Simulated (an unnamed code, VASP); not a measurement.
# Mg2Si: VASP beside the unnamed code, part 2 of 2

One calculation is typed for both programs; each brings its own data sets. How far apart do they land? The cell is taken from a series of runs on this material, whose earlier steps may have relaxed, scaled, displaced or heated it; both programs get it as it stands.

VASP 6.6.1 and the unnamed code.

So far: The structure; VASP: dielectric response, PBE.

**3. The unnamed code: dielectric response, PBE**

Level of this step: the unnamed code beside VASP: Kohn-Sham DFT, plane waves, PBE (unnamed code).

The unnamed code runs on its default PAW (the set named soft_2) files.

The same cell, functional and mesh now go to the unnamed code, which takes its cutoff from its data sets.

File input.yaml:

```yaml
crystal:
  lattice:
    - [0.0, 3.175, 3.175]
    - [3.175, 0.0, 3.175]
    - [3.175, 3.175, 0.0]
  atoms:
    - { symbol: Mg, position: [0.25, 0.25, 0.25] }
    - { symbol: Mg, position: [0.75, 0.75, 0.75] }
    - { symbol: Si, position: [0.0, 0.0, 0.0] }
kpoints:
  mp_grid: { grid: [6, 6, 6] }
hamiltonian:
  xc: pbe
scf:
  occupations: { method: fixed }
dielectric: {}
```

Run with:

```sh
dft run input.yaml --threads 4 --pin off --max-ram 14745MiB --backend cpu --events-out ev --progress --plain --runs-dir out
```

Numbers of over 12 decimals in the logs are rounded to 6 here.

Log:

```text
Engine: dft, aarch64-unknown-linux-gnu
Pseudopotentials: kind: paw
Pseudopotential: Mg, paw, valence charge 10, recommended cutoff 420 eV (normal), Mg.paw
Pseudopotential: Si, paw, valence charge 4, recommended cutoff 420 eV (normal), Si.paw
Functional definition: PBE
  parameter kappa = 0.804
  parameter beta = 0.066725
  exchange = pbe_x(kappa = kappa, mu = beta*pi^2/3)
  correlation = pbe_c(beta = beta)
Crystal: 3 atoms, lattice volume = 64.012 Å³
Basis set: ecut = 420 eV, 1243 PW (Γ), exchange–correlation on 64×64×64 points (8 copies of the dense FFT grid, shifted against one another)
Bands: 16, of which v1, the nominal top of the filled ones, is band 12 counted from 1 (11 counted from 0)
Symmetry: 48 space group operations
k-points: 30 of 216 (irreducible under 8 space group operations, time reversal used)
Non-local potential: Mg, projectors of the file, l = 0: 3, l = 1: 2, l = 2: 1
Non-local potential: Si, projectors of the file, l = 0: 2, l = 1: 2, l = 2: 2
PAW form: soft (Blöchl's): semilocal exchange-correlation on the pseudo side does not see the compensation charge
PAW one-centre angular grid: Mg, 110 points (default); XC on 64 Gauss nodes
PAW one-centre angular grid: Si, 110 points (default); XC on 64 Gauss nodes
Initial density: superposition of atomic densities (neutral atoms: chi_scale 0, normalization atom), corrected by the library's trained network
Initial wavefunctions: pseudopotential atomic-orbital guess
Functional: x = pbe(κ = 0.804, μ = 0.219515), c = pbe(β = 0.066725)
SCF iter   1: F=—  HF=-4483.879932 eV  |F-HF|=—  |Δ(HF+E_count)|=         —  Δρ=3.90e-3  dr2=2.59e-2  ethr=1.77e-3  ⟨swp⟩=5.0  Hψ=2188  notcnv=0  defer=53
preconditioner: auto → none  [insulator: Δε(μ)=0.126 eV  Ē_g=7.015 eV  n_scr=14 (ndim 8)  ℏωp=13.1 eV  f_vac=0.012  ε∞_Penn≈4.5]
SCF iter   2: F=—  HF=-4483.871137 eV  |F-HF|=—  |Δ(HF+E_count)|=   8.79e-3  Δρ=9.57e-4  dr2=6.62e-4  ethr=1.08e-4  ⟨swp⟩=2.2  Hψ=886  notcnv=0  defer=56
SCF iter   3: F=—  HF=-4483.871219 eV  |F-HF|=—  |Δ(HF+E_count)|=   8.20e-5  Δρ=4.28e-4  dr2=1.40e-4  ethr=2.76e-6  ⟨swp⟩=1.4  Hψ=497  notcnv=0  defer=55
SCF iter   4: F=—  HF=-4483.871251 eV  |F-HF|=—  |Δ(HF+E_count)|=   3.20e-5  Δρ=1.96e-5  dr2=2.17e-7  ethr=5.85e-7  ⟨swp⟩=1.8  Hψ=505  notcnv=0  defer=28
SCF iter   5: F=—  HF=-4483.871252 eV  |F-HF|=—  |Δ(HF+E_count)|=   1.07e-6  Δρ=5.08e-6  dr2=1.40e-8  ethr=9.05e-10  ⟨swp⟩=3.0  Hψ=865  notcnv=0
SCF iter   6: F=—  HF=-4483.871252 eV  |F-HF|=—  |Δ(HF+E_count)|=   8.81e-9  Δρ=7.62e-7  dr2=7.06e-10  ethr=5.82e-11  ⟨swp⟩=2.0  Hψ=600  notcnv=0
SCF iter   7: F=-4483.871252 eV  HF=-4483.871252 eV  |F-HF|=5.46e-12  |Δ(HF+E_count)|=  1.99e-10  Δρ=1.35e-7  dr2=1.93e-11  ethr=1.00e-12  ⟨swp⟩=4.9  Hψ=1540  notcnv=0
SCF 1 converged in 7 iterations: F = -4483.871252 eV  dr2 = 1.93e-11
  greatest PAW one-centre occupation: 1.000 electrons in one spin orbital (limit 2), on the Mg atom at site 1 (counted from 0), in its partial waves of l = 0
NSCF: frozen V_eff on 30 k-points
NSCF: frozen V_eff on 20 k-points
DFPT response loops at Γ: preconditioner auto → none (the input reference at scf.mixing.eps_inf says where Resta's filter doesn't serve); β = 0.50; Broyden in place of MSR1
── the response to a field inside a basis, on 8×8×8 k-points: an SCF that follows is theirs, and a resumed run solves both again ──
Bands: 13, of which v1, the nominal top of the filled ones, is band 12 counted from 1 (11 counted from 0)
k-points: 60 of 512 (irreducible under 12 space group operations)
Initial density: handed on by an earlier stage of this run
Initial wavefunctions: pseudopotential atomic-orbital guess (no wavefunctions were taken with the density)
Eigensolver: Dense (60 Hₖ)
SCF iter   1: F=—  HF=-4483.891479 eV  |F-HF|=—  |Δ(HF+E_count)|=         —  Δρ=4.41e-4  dr2=3.16e-4  ethr=1.00e-1
preconditioner: auto → none  [insulator: Δε(μ)=0.354 eV  Ē_g=5.364 eV  n_scr=14 (ndim 8)  ℏωp=13.1 eV  f_vac=0.005  ε∞_Penn≈7.0]
SCF iter   2: F=—  HF=-4483.891389 eV  |F-HF|=—  |Δ(HF+E_count)|=   8.98e-5  Δρ=1.21e-4  dr2=8.39e-6  ethr=1.32e-6
SCF iter   3: F=—  HF=-4483.891390 eV  |F-HF|=—  |Δ(HF+E_count)|=   7.90e-7  Δρ=5.70e-5  dr2=2.07e-6  ethr=3.50e-8
SCF iter   4: F=-4483.891390 eV  HF=-4483.891390 eV  |F-HF|=2.23e-9  |Δ(HF+E_count)|=   5.64e-7  Δρ=2.06e-6  dr2=1.97e-9  ethr=8.63e-9
SCF 1 converged in 4 iterations: F = -4483.891390 eV  dr2 = 1.97e-9
DFPT response loops at Γ: mixed as the last ones told, above
SCF converged after 7 iterations
Free energy (F): -4483.871252 eV
Harris-Foulkes:  -4483.871252 eV  (|F-HF|=5.46e-12)
Internal energy: -4483.871252 eV  (E = F + TS)
E sigma→0 (E₀):  -4483.871252 eV
Fermi energy:    5.895914 eV
--- Per-component energies (eV) ---
  E_band       = -703.863476
  E_kinetic    = 190.725056
  E_local      = -3399.410620  (includes V_loc(G=0)·N_el)
  E_nonlocal   = 216.879831
  E_hartree    = 1233.718148
  E_xc         = -112.739526
  E_vxc        = -121.030626  (∫ρ·V_xc dr)
  E_paw        = -1097.581754  (= ΣΔE_a)
  E_vpaw       = -58.463420  (= ΣTr[D̂ρ^β])
  E_aug_tail   = 0.000001  (compensation charges beyond the density's cutoff)
  E_ewald      = -1515.462388
  E_smearing   = -0.000000  (= −TS)
  E_closure    = 0.000000  (closes the sum)
  Σ components = -4483.871252   (vs F -4483.871252, Δ=0.00e0)
--- Band table (eV; the first three rows and the last of 30) ---
  k-point 0: bands = [... 8 lower, -3.2160, 5.8959, 5.8959, 5.8959, 7.7760, 8.4658, 8.4658, 8.4658]
  k-point 1: bands = [... 8 lower, -2.9678, 4.1951, 5.6500, 5.6500, 7.8249, 8.8684, 8.8684, 9.7165]
  k-point 2: bands = [... 8 lower, -2.3066, 2.1509, 5.3195, 5.3195, 7.3418, 8.7127, 8.7127, 11.1053]
  k-point 29: bands = [... 8 lower, -1.1892, 1.8426, 2.9084, 3.3817, 7.6341, 8.0265, 10.9335, 11.0603]
--- Dielectric response (ions clamped): 3 representative field directions + reference, inside a basis on a mesh of 512 k-points (Σ response iterations 15) ---
  ε∞ (high-frequency dielectric tensor):
       15.342979    -0.000000    -0.000000
       -0.000000    15.342979    -0.000000
       -0.000000    -0.000000    15.342979
  Born effective charges Z* (e; rows j = field, columns β = displacement):
    site 0:
         1.85099   -0.00000   -0.00000
        -0.00000    1.85099    0.00000
         0.00000   -0.00000    1.85099
    site 1:
         1.85099   -0.00000   -0.00000
         0.00000    1.85099   -0.00000
         0.00000   -0.00000    1.85099
    site 2:
        -3.70199    0.00000    0.00000
        -0.00000   -3.70199    0.00000
        -0.00000    0.00000   -3.70199
  Z* charge neutrality: 2.171e-3 e pre-enforcement
  solved inside a basis spanned on kpoints, on 8×8×8 k-points, its susceptibility summed on 10×10×10: ε∞ is read to err by 5.5e-2, Z* by 2.1e-2 e (field_mesh: kpoints solves on kpoints); Z* is corrected for what the basis lacks
```

Wall time 10 s (4 threads of Arm Neoverse V1, shared host); peak memory 0.49 GiB.

**4. Side by side**

Known differences besides the potentials themselves: fixed occupations in the unnamed code, narrow Gaussian smearing in VASP; VASP's response is taken on the typed mesh, the unnamed code refines its own for the field response alone; the data sets hold 24 valence electrons in the unnamed code (on its default PAW (the set named soft_2) files) and 8 in VASP; the cutoff is 420 eV in the unnamed code and 520 eV in VASP. Total energies have different zeros and are not compared.

The two programs side by side:

| quantity | unnamed code | VASP | difference |
| --- | --- | --- | --- |
| ε∞ xx | 15.34 | 20.22 | -24.13 % |
| ε∞ yy | 15.34 | 20.22 | -24.13 % |
| ε∞ zz | 15.34 | 20.22 | -24.13 % |

**5. Summary of results**

| Item | Value |
| --- | --- |
| difference in ε∞ xx (dielectric response, PBE) | -24 % |

**Reading.** The difference in ε∞ xx is -24 % (dielectric response, PBE), beyond the 5 % picked in this series as the mark of a large difference. The data sets hold unlike numbers of valence electrons (24 in the unnamed code and 8 in VASP), so part of the differences may come from the potentials. What causes the difference of the dielectric response, PBE pair stays open here. Such differences can come from data sets, numerical settings and the points named under the comparisons, not from the functional's error against experiment.

**Rerun: too coarse a k mesh for the dielectric tensor**

The run discussed here is from an earlier part, so its input isn't shown above.

The dielectric tensor of VASP's dielectric run of Mg2Si at PBE comes from a 6×6×6 mesh. It converges far more slowly with the k mesh than the energy does, because the transitions with the least energy weigh most and often lie in a small part of the zone. VASP doesn't warn of that, so only denser meshes can show it.

The rerun has a denser mesh. Changes to INCAR:

```diff
+KPAR = 4
```

KPOINTS:

```
Automatic mesh
0
Gamma
24 24 24
0 0 0
```

KPAR shares the k points among the ranks. The runs side by side:

| run | k mesh | ε∞ xx |
| --- | --- | --- |
| first run | 6×6×6 | 20.224 |
| the same again | 6×6×6 | 20.224 |
| test | 9×9×9 | 16.339 |
| test | 12×12×12 | 15.499 |
| test | 18×18×18 | 15.274 |
| rerun | 24×24×24 | 15.264 |

The last step of the series changes these results by at most 0.011 in ε∞, which is about how well the rerun is converged in this setting. The first run was on 1 MPI rank of Intel Xeon 6975P-C (Granite Rapids), shared host. The new runs used another build of VASP 6.6.1, on 4 MPI ranks of AMD EPYC (Zen 4) in a virtual machine, shared host.

ε∞ xx goes from 20.224 to 15.264 (-24.5 %). The new values replace the first ones. The other numbers above are still those of the first settings.

Beside the unnamed code, whose run is unchanged and keeps its own mesh (differences are the unnamed code less VASP):

| quantity | unnamed code | VASP, first | VASP, rerun | difference, first | difference, rerun |
| --- | --- | --- | --- | --- | --- |
| ε∞ xx | 15.343 | 20.224 | 15.264 | -4.881 | +0.079 |

The rerun lies closer to the unnamed code, so VASP's set-up was at least part of the first difference there.

[Lines on the potential files, build, host, timing and source positions are cut from VASP's logs without a mark.]

[Logs are printed without paths, hosts, clocks, repeated set-up lines and the standing remarks that a program may print on its own settings, such as how far it seeks lower states.]

[Hosts, paths, dates, database ids (printed as entryN), source tags and the programs' standing remarks are cut or masked in the printed files.]

[VASP runs that did not converge can be left out without a line of their own.]
